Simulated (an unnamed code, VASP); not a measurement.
# ZnO (zincite) in two plane-wave programs, part 2 of 3

One calculation is typed for both programs; each brings its own data sets. How far apart do they land? The cell is taken from a series of runs on this material, whose earlier steps may have relaxed, scaled, displaced or heated it; both programs get it as it stands.

VASP 6.6.1 and the unnamed code.

So far: Set-up; VASP: zone-centre phonons, LDA.

## (2) VASP: zone-centre phonons, LDA (continued)

Level of this step: LDA; plane waves and PAW (Zn, O) (VASP).

From OUTCAR (step 2):

```text
ion  position               nearest neighbor table
   1  0.333  0.667  0.499-   3 1.98   3 1.98   3 1.98   4 1.98
   2  0.667  0.333  0.999-   4 1.98   4 1.98   4 1.98   3 1.98
   3  0.667  0.333  0.380-   1 1.98   1 1.98   1 1.98   2 1.98
   4  0.333  0.667  0.880-   2 1.98   2 1.98   2 1.98   1 1.98

  LATTYP: Found a hexagonal cell.
 ALAT       =     3.2493080000
 C/A-ratio  =     1.6020977390

 Subroutine GETGRP returns: Found 12 space group operations
 (whereof  6 operations were pure point group operations)

The static configuration has the point symmetry C_3v.
 The point group associated with its full space group is C_6v.

 Found     21 irreducible k-points:

   k-points           NKPTS =     21   k-points in BZ     NKDIM =     21   number of bands    NBANDS=     24

   dimension x,y,z NGX =    28 NGY =   28 NGZ =   42
   dimension x,y,z NGXF=    56 NGYF=   56 NGZF=   84

   ENCUT  =  600.0 eV  44.10 Ry    6.64 a.u.   6.49  6.49 10.40*2*pi/ulx,y,z

   NELECT =      36.0000    total number of electrons

 k-points in reciprocal lattice and weights: Automatic mesh
   0.00000000  0.00000000  0.00000000       0.007
   0.16666667  0.00000000  0.00000000       0.042
   0.33333333 -0.00000000  0.00000000       0.042
   0.50000000  0.00000000  0.00000000       0.021
   0.16666667  0.16666667  0.00000000       0.042
   0.33333333  0.16666667  0.00000000       0.083
   0.33333333  0.33333333  0.00000000       0.014
   0.00000000  0.00000000  0.25000000       0.014
   0.16666667  0.00000000  0.25000000       0.083
[...]
0.33333333  0.16666667  0.50000000       0.083
   0.33333333  0.33333333  0.50000000       0.014

 average (electrostatic) potential at core
       1 -37.0653       2 -37.0653       3 -74.3305       4 -74.3305

  Total       -1.9776199     -1.9776199     -1.6225614      0.0000000      0.0000000      0.0000000
  in kB      -66.5673273    -66.5673273    -54.6159439      0.0000000      0.0000000      0.0000000
  external PRESSURE =     -62.5835328 kB  Pullay stress =       0.0000000 kB

  energy-cutoff  :      600.00
  volume of cell :       47.60
      direct lattice vectors                 reciprocal lattice vectors
     3.249308000  0.000000000  0.000000000     0.307757836  0.177684070  0.000000000
    -1.624654000  2.813983273  0.000000000     0.000000000  0.355368139  0.000000000
     0.000000000  0.000000000  5.205709000     0.000000000  0.000000000  0.192096792

 POSITION                                       TOTAL-FORCE (eV/Angst)
 -----------------------------------------------------------------------------------
     -0.00000      1.87599      2.59932         0.000000     -0.000000     -0.010314
      1.62465      0.93799      5.20217        -0.000000      0.000000     -0.010314
      1.62465      0.93799      1.97655         0.000000      0.000000      0.010314
     -0.00000      1.87599      4.57941        -0.000000     -0.000000      0.010314
 -----------------------------------------------------------------------------------
    total drift:                                0.000000      0.000000     -0.000027

 MACROSCOPIC STATIC DIELECTRIC TENSOR (including local field effects in DFT)
 ------------------------------------------------------
           8.868564     0.000000    -0.000000
          -0.000000     8.868564    -0.000000
           0.000000     0.000000     7.911242
 ------------------------------------------------------

 PIEZOELECTRIC TENSOR (including local field effects)  for field in x, y, z        (C/m^2)
          XX          YY          ZZ          XY          YZ          ZX
  --------------------------------------------------------------------------------
  x     0.00000     0.00000     0.00000     0.00000     0.00000     0.42481
  y    -0.00000     0.00000     0.00000     0.00000     0.42481     0.00000
  z     0.39212     0.39212    -0.80361     0.00000     0.00000     0.00000

 BORN EFFECTIVE CHARGES (including local field effects) (in |e|, cummulative output)
 ---------------------------------------------------------------------------------
 ion    1
    1     2.22704     0.00000     0.00000
    2     0.00000     2.22704     0.00000
    3     0.00000    -0.00000     2.23093
 ion    2
    1     2.22704     0.00000     0.00000
    2    -0.00000     2.22704     0.00000
    3     0.00000     0.00000     2.23093
 ion    3
    1    -2.22704     0.00000     0.00000
    2    -0.00000    -2.22704     0.00000
    3     0.00000     0.00000    -2.23093
 ion    4
    1    -2.22704     0.00000     0.00000
    2    -0.00000    -2.22704     0.00000
    3     0.00000     0.00000    -2.23093

 Eigenvectors and eigenvalues of the dynamical matrix
 ----------------------------------------------------

   1 f  =   15.705630 THz    98.681382 2PiTHz  523.883416 cm-1    64.953236 meV
             X         Y         Z           dx          dy          dz
     -0.000000  1.875989  2.599316    -0.000000    0.000000   -0.077905
      1.624654  0.937994  5.202171     0.000000   -0.000000    0.077905
      1.624654  0.937994  1.976554     0.000000   -0.000000   -0.702802
     -0.000000  1.875989  4.579408    -0.000000    0.000000    0.702802

   2 f  =   12.290755 THz    77.225091 2PiTHz  409.975456 cm-1    50.830455 meV
             X         Y         Z           dx          dy          dz
     -0.000000  1.875989  2.599316     0.260825   -0.000004   -0.000000
      1.624654  0.937994  5.202171    -0.260825    0.000004   -0.000000
      1.624654  0.937994  1.976554    -0.657245    0.000010    0.000000
     -0.000000  1.875989  4.579408     0.657245   -0.000010    0.000000

   3 f  =   12.290755 THz    77.225091 2PiTHz  409.975456 cm-1    50.830455 meV
             X         Y         Z           dx          dy          dz
     -0.000000  1.875989  2.599316    -0.000004   -0.260825    0.000000
      1.624654  0.937994  5.202171     0.000004    0.260825   -0.000000
      1.624654  0.937994  1.976554     0.000010    0.657245    0.000000
     -0.000000  1.875989  4.579408    -0.000010   -0.657245    0.000000

   4 f  =   11.337720 THz    71.236993 2PiTHz  378.185617 cm-1    46.889019 meV
             X         Y         Z           dx          dy          dz
     -0.000000  1.875989  2.599316    -0.313726    0.000011   -0.000000
      1.624654  0.937994  5.202171    -0.313726    0.000011   -0.000000
      1.624654  0.937994  1.976554     0.633700   -0.000022    0.000000
     -0.000000  1.875989  4.579408     0.633700   -0.000022    0.000000

   5 f  =   11.337720 THz    71.236993 2PiTHz  378.185617 cm-1    46.889019 meV
             X         Y         Z           dx          dy          dz
     -0.000000  1.875989  2.599316     0.000011    0.313726   -0.000000
      1.624654  0.937994  5.202171     0.000011    0.313726   -0.000000
      1.624654  0.937994  1.976554    -0.000022   -0.633700    0.000000
     -0.000000  1.875989  4.579408    -0.000022   -0.633700    0.000000

   6 f  =   10.849667 THz    68.170468 2PiTHz  361.905936 cm-1    44.870597 meV
             X         Y         Z           dx          dy          dz
     -0.000000  1.875989  2.599316    -0.000000    0.000000    0.314514
      1.624654  0.937994  5.202171    -0.000000    0.000000    0.314514
      1.624654  0.937994  1.976554     0.000000   -0.000000   -0.633309
     -0.000000  1.875989  4.579408     0.000000   -0.000000   -0.633309

   7 f  =    7.515718 THz    47.222648 2PiTHz  250.697360 cm-1    31.082497 meV
             X         Y         Z           dx          dy          dz
     -0.000000  1.875989  2.599316    -0.000000   -0.000000   -0.702802
      1.624654  0.937994  5.202171    -0.000000    0.000000    0.702802
      1.624654  0.937994  1.976554     0.000000    0.000000    0.077905
     -0.000000  1.875989  4.579408     0.000000   -0.000000   -0.077905

   8 f  =    2.878689 THz    18.087337 2PiTHz   96.022733 cm-1    11.905296 meV
             X         Y         Z           dx          dy          dz
     -0.000000  1.875989  2.599316    -0.657245   -0.000091   -0.000000
      1.624654  0.937994  5.202171     0.657245    0.000091   -0.000000
      1.624654  0.937994  1.976554    -0.260825   -0.000036   -0.000000
     -0.000000  1.875989  4.579408     0.260825    0.000036   -0.000000

   9 f  =    2.878689 THz    18.087337 2PiTHz   96.022733 cm-1    11.905296 meV
             X         Y         Z           dx          dy          dz
     -0.000000  1.875989  2.599316    -0.000091    0.657245    0.000000
      1.624654  0.937994  5.202171     0.000091   -0.657245    0.000000
      1.624654  0.937994  1.976554    -0.000036    0.260825    0.000000
     -0.000000  1.875989  4.579408     0.000036   -0.260825    0.000000

  10 f/i=    0.003752 THz     0.023575 2PiTHz    0.125157 cm-1     0.015518 meV
             X         Y         Z           dx          dy          dz
     -0.000000  1.875989  2.599316    -0.431946   -0.463679    0.000000
      1.624654  0.937994  5.202171    -0.431946   -0.463679    0.000000
      1.624654  0.937994  1.976554    -0.213843   -0.229553    0.000000
     -0.000000  1.875989  4.579408    -0.213843   -0.229553    0.000000

  11 f/i=    0.003752 THz     0.023575 2PiTHz    0.125157 cm-1     0.015518 meV
             X         Y         Z           dx          dy          dz
     -0.000000  1.875989  2.599316    -0.463679    0.431946   -0.000000
      1.624654  0.937994  5.202171    -0.463679    0.431946   -0.000000
      1.624654  0.937994  1.976554    -0.229553    0.213843   -0.000000
     -0.000000  1.875989  4.579408    -0.229553    0.213843   -0.000000

  12 f/i=    0.017095 THz     0.107411 2PiTHz    0.570228 cm-1     0.070699 meV
             X         Y         Z           dx          dy          dz
     -0.000000  1.875989  2.599316     0.000000    0.000000    0.633309
      1.624654  0.937994  5.202171     0.000000    0.000000    0.633309
      1.624654  0.937994  1.976554     0.000000    0.000000    0.314514
     -0.000000  1.875989  4.579408     0.000000    0.000000    0.314514

 MACROSCOPIC STATIC DIELECTRIC TENSOR IONIC CONTRIBUTION
 ------------------------------------------------------
           5.574811    -0.000000     0.000000
          -0.000000     5.574811     0.000000
           0.000000     0.000000     6.097289
 ------------------------------------------------------

 ELASTIC MODULI CONTR FROM IONIC RELAXATION (kBar)
 Direction    XX          YY          ZZ          XY          YZ          ZX
 --------------------------------------------------------------------------------
 XX        -557.4390    249.4691    328.9306     -0.0000      0.0000     -0.0000
 YY         249.4691   -557.4390    328.9306      0.0000      0.0000      0.0000
 ZZ         328.9306    328.9306   -702.6358      0.0000      0.0000      0.0000
 XY          -0.0000      0.0000      0.0000   -403.4540     -0.0000      0.0000
 YZ           0.0000     -0.0000      0.0000     -0.0000   -140.6944      0.0000
 ZX          -0.0000      0.0000      0.0000      0.0000      0.0000   -136.4264
 --------------------------------------------------------------------------------

 PIEZOELECTRIC TENSOR IONIC CONTR  for field in x, y, z        (C/m^2)
          XX          YY          ZZ          XY          YZ          ZX
  --------------------------------------------------------------------------------
  x    -0.00000     0.00000     0.00000     0.00000     0.00000    -0.82061
  y    -0.00000    -0.00000     0.00000    -0.00000    -0.83335     0.00000
  z    -0.91176    -0.91176     1.94763    -0.00000    -0.00000    -0.00000
```

Energies printed during the response cycles are not total energies of the cell. With a direct gap this small, the dielectric response converges slowly with the mesh, so tensor and charges are uncertain; a mesh that holds the point of the least gap tends to give too large a tensor.

## A fault in the set-up: too coarse a k mesh for the dielectric tensor

The dielectric tensor of VASP's phonon run of ZnO at LDA comes from a 6×6×4 mesh. It converges far more slowly with the k mesh than the energy does, because the transitions with the least energy weigh most and often lie in a small part of the zone. VASP doesn't warn of that, so only denser meshes can show it.

The rerun has a denser mesh (without the modes, to save time). Changes to INCAR:

```diff
-IBRION = 8
```

KPOINTS:

```
Automatic mesh
0
Gamma
24 24 16
0 0 0
```

The runs side by side:

| run | k mesh | ε∞ xx | ε∞ zz | Born charge xx of the first Zn (e) | Born charge xx of the first O (e) |
| --- | --- | --- | --- | --- | --- |
| first run | 6×6×4 | 8.869 | 7.911 | 2.227 | -2.227 |
| the same again | 6×6×4 | 8.869 | 7.910 | 2.227 | -2.227 |
| test | 9×9×6 | 6.044 | 5.779 | 2.125 | -2.125 |
| test | 12×12×8 | 5.451 | 5.360 | 2.106 | -2.106 |
| test | 18×18×12 | 5.214 | 5.216 | 2.099 | -2.099 |
| rerun | 24×24×16 | 5.179 | 5.202 | 2.098 | -2.098 |

The last step of the series changes these results by at most 0.035 in ε∞ and 0.001 e, which is about how well the rerun is converged in this setting. The first run was on 2 MPI ranks of AMD EPYC 9R45 (Zen 5), shared host. The new runs used another build of VASP 6.6.1, on 16 MPI ranks of AMD EPYC (Zen 3) in a virtual machine, shared host.

ε∞ xx goes from 8.869 to 5.179 (-41.6 %), ε∞ zz goes from 7.911 to 5.202 (-34.2 %) and the Born charge xx of the first Zn goes from 2.227 to 2.098 e (-5.8 %). The new values replace the first ones. Whatever else rests on the first run is still printed as it gave it, and may be off too.

(Continued in part 3 of 3.)

[Lines on the potential files, build, host, timing and source positions are cut from VASP's logs without a mark.]

[Logs are printed without paths, hosts, clocks, repeated set-up lines and the standing remarks that a program may print on its own settings, such as how far it seeks lower states.]

[Hosts, paths, dates, database ids (printed as entryN), source tags and the programs' standing remarks are cut or masked in the printed files.]
